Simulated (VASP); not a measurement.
# Si6As (P-62m) in VASP: relaxation of cell and atoms with PBE

Aim: the relaxation of cell and atoms of Si6As with PBE.

All numbers are computed with VASP 6.6.1; they aren't measurements. Logs are shortened: lines on timing, memory, paths and dates and some standing lists are left out, and cuts for length are marked.

**1. The cell of the first run**

It takes space group P-62m (No. 189, hexagonal). Conventional cell: a = 5.088 Å, b = 5.088 Å, c = 5.292 Å, α = 90.00°, β = 90.00°, γ = 120.00°. Within 2.7 Å of Si (site symmetry m) lie 3 Si at 2.01 to 2.33 Å and 1 As at 2.12 Å. Within 2.8 Å of As (site symmetry -62m) lie 6 Si at 2.12 Å.

The cell was generated, and may not be a known phase.

**2. Relaxation of cell and atoms, PBE**

Input file INCAR:

```
SYSTEM = Si6As
PREC = Accurate ; ENCUT = 500
EDIFF = 1E-7 ; ISMEAR = 0
SIGMA = 0.2 ; LREAL = .FALSE.
LASPH = .TRUE. ; NELM = 120
ALGO = Normal ; ISIF = 3
LWAVE = .FALSE. ; LCHARG = .FALSE.
GGA = PE ; IBRION = 2
NSW = 36 ; EDIFFG = -0.08
GGA_COMPAT = .FALSE. ; NELMIN = 4
```

Input file KPOINTS:

```
Automatic mesh
0
G
  4 4 3
  0 0 0
```

Input file POSCAR:

```
Si6As
1.0
    5.0877579600      0.0000000000      0.0000000000
   -2.5438789800      4.4061276400      0.0000000000
    0.0000000000      0.0000000000      5.2917636300
Si As
6 1
Direct
    0.2639701800      0.0000000000      0.1902182800
    0.0000000000      0.2639701800      0.1902182800
    0.7360298200      0.7360298200      0.1902182800
    0.2639701800      0.0000000000      0.8097817200
    0.0000000000      0.2639701800      0.8097817200
    0.7360298200      0.7360298200      0.8097817200
    0.0000000000      0.0000000000      0.5000000000
```

Potentials or basis: VASP PAW PBE potentials, release 64 (Si, As).

The run is started by

```sh
$ cat potpaw_PBE.64/Si/POTCAR potpaw_PBE.64/As/POTCAR > POTCAR
$ mpirun -np 1 vasp_std > vasp.out
```

OUTCAR:

```text
SYSTEM = Si6As
   PREC = Accurate
   ENCUT = 500
   EDIFF = 1E-7
   ISMEAR = 0
   LREAL = .FALSE.
   LASPH = .TRUE.
   NELM = 120
   ISIF = 3
   GGA = PE
   IBRION = 2
   NSW = 36
   EDIFFG = -0.08
   NELMIN = 4

 ion  position               nearest neighbor table
   1  0.264  0.000  0.190-   4 2.01   7 2.12   2 2.33   3 2.33   5 3.08   6 3.08
   2  0.000  0.264  0.190-   5 2.01   7 2.12   3 2.33   1 2.33   6 3.08   4 3.08
   3  0.736  0.736  0.190-   6 2.01   7 2.12   2 2.33   1 2.33   5 3.08   4 3.08
   4  0.264  0.000  0.810-   1 2.01   7 2.12   5 2.33   6 2.33   3 3.08   2 3.08
   5  0.000  0.264  0.810-   2 2.01   7 2.12   6 2.33   4 2.33   3 3.08   1 3.08
   6  0.736  0.736  0.810-   3 2.01   7 2.12   5 2.33   4 2.33   2 3.08   1 3.08
   7  0.000  0.000  0.500-   2 2.12   3 2.12   5 2.12   6 2.12   1 2.12   4 2.12

  LATTYP: Found a hexagonal cell.
 ALAT       =     5.0877579600
 C/A-ratio  =     1.0400973615

  Lattice vectors:

 A1 = (   5.0877579600,   0.0000000000,   0.0000000000)
 A2 = (  -2.5438789800,   4.4061276400,   0.0000000000)
 A3 = (   0.0000000000,   0.0000000000,   5.2917636300)

Analysis of symmetry for initial positions (statically):
=====================================================================
 Subroutine PRICEL returns:
 Original cell was already a primitive cell.

 Routine SETGRP: Setting up the symmetry group for a
 hexagonal supercell.

 Subroutine GETGRP returns: Found 12 space group operations
 (whereof 12 operations were pure point group operations)
 out of a pool of 24 trial point group operations.

The static configuration has the point symmetry D_3h.

Analysis of symmetry for dynamics (positions and initial velocities):
=====================================================================
 Subroutine PRICEL returns:
 Original cell was already a primitive cell.

 Routine SETGRP: Setting up the symmetry group for a
 hexagonal supercell.

 Subroutine GETGRP returns: Found 12 space group operations
 (whereof 12 operations were pure point group operations)
 out of a pool of 24 trial point group operations.

The dynamic configuration has the point symmetry D_3h.

 Subroutine INISYM returns: Found 12 space group operations
 (whereof 12 operations are pure point group operations),
 and found     1 'primitive' translations

----------------------------------------------------------------------------------------

                                     Primitive cell

  volume of cell :     118.6271
[... 77 lines left out ...]
   LNONCOLLINEAR =      F non collinear calculations
   LSORBIT =      F    spin-orbit coupling
   LASPH  =      T    aspherical Exc in radial PAW
   ENCUT  =  500.0 eV  36.75 Ry    6.06 a.u.   9.28  9.28  9.65*2*pi/ulx,y,z
   NELM   =    120;   NELMIN=  4; NELMDL= -5     # of ELM steps
   EDIFF  = 0.1E-06   stopping-criterion for ELM
   LREAL  =      F    real-space projection
   EDIFFG = -.8E-01   stopping-criterion for IOM
   NSW    =     36    number of steps for IOM
   IBRION =      2    ionic relax: 0-MD 1-quasi-New 2-CG
   NFREE  =      1    steps in history (QN), initial steepest desc. (CG)
   ISIF   =      3    stress and relaxation
   ISYM   =      2    0-nonsym 1-usesym 2-fastsym
   POTIM  = 0.5000    time-step for ionic-motion
   TEBEG  =    0.0;   TEEND  =   0.0 temperature during run
   PSTRESS=    0.0 pullay stress
   NELECT =      29.0000    total number of electrons
   NUPDOWN=      -1.0000    fix difference up-down
   EMIN   =  10.00;   EMAX   =-10.00  energy-range for DOS
   EFERMI =   0.00;   METHOD = LEGACY
   ISMEAR =     0;   SIGMA  =   0.20  broadening in eV -4-tet -1-fermi 0-gaus
   EFERMI_NEDOS =   21; number of points for ismear=-14 and -15
   IALGO  =     38    algorithm
   IMIX   =      4    mixing-type and parameters
     AMIX     =   0.40;   BMIX     =  1.00
     AMIX_MAG =   1.60;   BMIX_MAG =  1.00
  volume/ion in A,a.u.               =      16.95       114.36
  Fermi-wavevector in a.u.,A,eV,Ry     =   1.023637  1.934394 14.256643  1.047834
  Thomas-Fermi vector in A             =   2.157382
   LORBIT       =      0    0 simple, 1 ext, 2 COOP (PROOUT), +10 PAW based schemes
   GGA     = PE    functional components
   LHFCALC =     F    Hartree Fock is set to
   AEXX    =    0.0000 exact exchange contribution
   IVDW    =     0    specifies the selected vdW correction
   LEPSILON=     F    determine dielectric tensor
   LRPA    =     F    only Hartree local field effects (RPA)
 conjugate gradient relaxation of ions
 non-spin polarized calculation
 Gauss-broadening in eV      SIGMA  =   0.20
  energy-cutoff  :      500.00
  volume of cell :      118.63
 maximum number of plane-waves:      3031
 NGX is ok and might be reduce to    40

--------------------------------------- Ionic step        1  -------------------------------------------

 number of electron      28.9999999 magnetization

 Free energy of the ion-electron system (eV)
  ---------------------------------------------------
  ext. energy  EPLUGINS =         0.00000000
  ---------------------------------------------------
  free energy    TOTEN  =       -22.71980388 eV

  energy without entropy =      -22.65362412  energy(sigma->0) =      -22.68671400

------------------------ aborting loop because EDIFF is reached ----------------------------------------

  FORCE on cell =-STRESS in cart. coord.  units (eV):
  Direction    XX          YY          ZZ          XY          YZ          ZX
  --------------------------------------------------------------------------------------
  -------------------------------------------------------------------------------------
  Total       13.7127661     13.7127661     83.4200395     -0.0000000     -0.0000000      0.0000000
  in kB      185.2045694    185.2045692   1126.6707513     -0.0000000     -0.0000000      0.0000000
  external PRESSURE =     499.0266300 kB  Pullay stress =       0.0000000 kB
[... 620 lines left out ...]
      5       0.0117      2.00000
      6       1.2610      2.00000
[... 10 lines left out ...]
     17      11.0305      0.00000
     18      13.6138      0.00000

[... ionic steps 4 to 15 ...]

--------------------------------------- Ionic step       16  -------------------------------------------

 number of electron      29.0000005 magnetization

------------------------ aborting loop because EDIFF is reached ----------------------------------------
[... 77 lines left out ...]
--------------------------------------- Ionic step       18  -------------------------------------------

 number of electron      29.0000002 magnetization

 Free energy of the ion-electron system (eV)
  ---------------------------------------------------
  ext. energy  EPLUGINS =         0.00000000
  ---------------------------------------------------
  free energy    TOTEN  =       -34.14112240 eV

  energy without entropy =      -34.08757129  energy(sigma->0) =      -34.11434685

 E-fermi :   7.5328     XC(G=0): -10.2441

 val. band max:        7.5174887166   @ k =   0.2500   0.0000   0.3333
 cond. band min:       7.7072082018   @ k =   0.2500   0.2500   0.0000
 fundamental gap:      0.1897194852
 Fermi energy:         7.5327535883
[... 200 lines left out ...]
  FREE ENERGIE OF THE ION-ELECTRON SYSTEM (eV)
  ---------------------------------------------------
  free  energy   TOTEN  =       -34.1411224031 eV

  energy  without entropy=      -34.0875712950  energy(sigma->0) =      -34.11434685

 reached required accuracy - stopping structural energy minimisation
```

CONTCAR:

```text
Si6As
   1.00000000000000
     4.5116722491159980   -0.0000000000000000    0.0000000000000000
    -2.2558361245579990    3.9072227803124582   -0.0000000000000000
    -0.0000000000000000   -0.0000000000000000    6.9405160084400519
  Si              As
     6     1
Direct
     0.3329786315250068    0.0000000000000000    0.1817016070990081
     0.0000000000011709    0.3329786315273483    0.1817016070990081
     0.6670213684738224    0.6670213684726517    0.1817016070990081
     0.3329786315250068    1.0000000000000000    0.8182983929009916
     0.0000000000011709    0.3329786315273483    0.8182983929009916
     0.6670213684738224    0.6670213684726517    0.8182983929009916
     0.0000000000000000    0.0000000000000000    0.5000000000000000

  0.00000000E+00  0.00000000E+00  0.00000000E+00
  0.00000000E+00  0.00000000E+00  0.00000000E+00
  0.00000000E+00  0.00000000E+00  0.00000000E+00
  0.00000000E+00  0.00000000E+00  0.00000000E+00
  0.00000000E+00  0.00000000E+00  0.00000000E+00
  0.00000000E+00  0.00000000E+00  0.00000000E+00
  0.00000000E+00  0.00000000E+00  0.00000000E+00
```

Wall time 5.4 min (1 thread of Intel Xeon 8481C, shared host); peak memory 0.25 GiB.

Results:

* Free energy: -34.1411 eV
* Relaxed volume: 17.48 Å³/atom
* Relaxed cell: a = 4.512 Å, b = 4.512 Å, c = 6.941 Å, α = 90.00°, β = 90.00°, γ = 120.00°
* Space group after relaxing (to 0.1 Å): P-62m (No. 189)
* Pressure after relaxing: 0.1 GPa
* Largest force after relaxing: 0.013 eV/Å

Forces on the atoms (eV/Å):
```
Si   0.013  0.000 -0.003
Si  -0.006  0.011 -0.003
Si  -0.006 -0.011 -0.003
Si   0.013  0.000  0.003
Si  -0.006  0.011  0.003
Si  -0.006 -0.011  0.003
As   0.000  0.000  0.000
```

Stress tensor (GPa, compression positive):
```
0.15 0.00 0.00
0.00 0.15 0.00
0.00 0.00 0.02
```

Final structure:
```cif
data_structure
_symmetry_space_group_name_H-M 'P 1'
_symmetry_Int_Tables_number 1
_cell_length_a 4.5117
_cell_length_b 4.5117
_cell_length_c 6.9405
_cell_angle_alpha 90.000
_cell_angle_beta 90.000
_cell_angle_gamma 120.000
_cell_volume 122.35
loop_
_atom_site_label
_atom_site_type_symbol
_atom_site_fract_x
_atom_site_fract_y
_atom_site_fract_z
_atom_site_occupancy
Si1 Si 0.33298 0.00000 0.18170 1
Si2 Si 0.00000 0.33298 0.18170 1
Si3 Si 0.66702 0.66702 0.18170 1
Si4 Si 0.33298 0.00000 0.81830 1
Si5 Si 0.00000 0.33298 0.81830 1
Si6 Si 0.66702 0.66702 0.81830 1
As1 As 0.00000 0.00000 0.50000 1
```

Caveat: the k points lie up to 0.40 Å⁻¹ apart in the final cell; the highest band isn't always empty, so the run may have too few bands; a cell axis changed by over 15 % at a fixed basis, so the end point is rough.

Checking the settings:

There is a warning in the output of the VASP run above:

```
Your highest band is occupied at some k-points! Unless you are
performing a calculation for an insulator or semiconductor, without
unoccupied bands, you have included TOO FEW BANDS!! Please increase
the parameter NBANDS in file INCAR to ensure that the highest band
is unoccupied at all k-points. It is always recommended to include
a few unoccupied bands to accelerate the convergence of
molecular-dynamics runs (even for insulators or semiconductors),
since the presence of unoccupied bands improves wavefunction
prediction and helps to suppress 'band-crossings'.
```

With 18 bands the highest one wasn't always empty. A run without an empty band can't tell whether further states should be occupied, and if they should, its results are off.

So the calculation was run again with this line in the INCAR, all else as before:

```
NBANDS = 26
```

The warning no longer appears.

|  | first run | second run |
| --- | --- | --- |
| energy per atom, σ → 0 (eV) | -4.8735 | -4.8819 |
| relaxed volume per atom (Å³) | 17.48 | 17.45 |
| relaxed length of the first cell vector (Å) | 4.512 | 4.515 |
| relaxed length of the third cell vector (Å) | 6.941 | 6.919 |

With the change the energy per atom falls by 0.0084 eV. As far as this setting goes, the second run's values are the better ones. But the second run ends far from its input cell, whose plane waves it kept, so it should be relaxed again from there. The other settings and the input cell are as before, and weren't tested.

Both runs used VASP 6.6.1, the later one in a build with local bug fixes that don't change this comparison. The second took 5.2 min on one core of an Intel Xeon Platinum 8259CL, on a shared host.
